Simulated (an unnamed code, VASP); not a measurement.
# Si: VASP beside the unnamed code

```
Si
1.0
     2.76918    0.00000    0.00000
    -1.38459    2.39818    0.00000
     0.00000    0.00000    9.04413
Si
4
Direct
  0.00000 0.00000 0.00000
  0.00000 0.00000 0.50000
  0.33333 0.66667 0.25000
  0.66667 0.33333 0.75000
```

Alike in both runs: task relaxation of cell and atoms; functional RPBE; k mesh 13 × 13 × 4; occupations fermi-dirac, width 0.1 eV; no spin polarisation.

|  | VASP | unnamed code |
| --- | --- | --- |
| version | VASP 6.6.1 | unnamed code |
| potentials or method | VASP PAW PBE potentials, release 64 (Si), cutoff 600 eV | plane waves (420 eV) with PAW, scalar-relativistic |
| valence electrons in the cell | 16 | 16 |

```csv
,VASP,unnamed code,unnamed code less VASP
relaxed volume (Å³/atom),14.53,14.62,+0.090
relaxed length of the cell vector where the two differ most in proportion (Å),2.724,2.730,+0.0060
```

VASP's potentials were made for PBE, not for RPBE.

Noted on VASP's run: too few bands were computed for a metal, which may touch its energy and stress.

Run times:

- unnamed code: 9.2 s of wall time on 2 threads of an Intel Xeon Platinum 8488C (Sapphire Rapids), started by `dft run input.yaml --threads 2 --pin off --max-ram 5120MiB --backend cpu --events-out ev --progress --plain --runs-dir out`.

Each run was timed once on a shared host, so it is rough. The unnamed code's time covers its whole relaxation, of 5 steps. The unnamed code was a development build. These times show the scale of the cost.

A second look at the settings:

The output of the VASP run above holds a warning:

```
Your highest band is occupied at some k-points! Unless you are
performing a calculation for an insulator or semiconductor, without
unoccupied bands, you have included TOO FEW BANDS!! Please increase
the parameter NBANDS in file INCAR to ensure that the highest band
is unoccupied at all k-points. It is always recommended to include
a few unoccupied bands to accelerate the convergence of
molecular-dynamics runs (even for insulators or semiconductors),
since the presence of unoccupied bands improves wavefunction
prediction and helps to suppress 'band-crossings'.
```

With 12 bands the highest one wasn't always empty. A run without an empty band can't tell whether further states should be occupied, and if they should, its results are off.

So the calculation was run again with this line in the INCAR, and nothing else changed:

```
NBANDS = 18
```

The warning no longer appears.

|  | first run | second run |
| --- | --- | --- |
| relaxed volume per atom (Å³) | 14.53 | 14.53 |
| relaxed length of the first cell vector (Å) | 2.724 | 2.724 |

Here the values hardly move, which could only be known by checking.

Both runs used VASP 6.6.1, the later one in a build with local bug fixes.
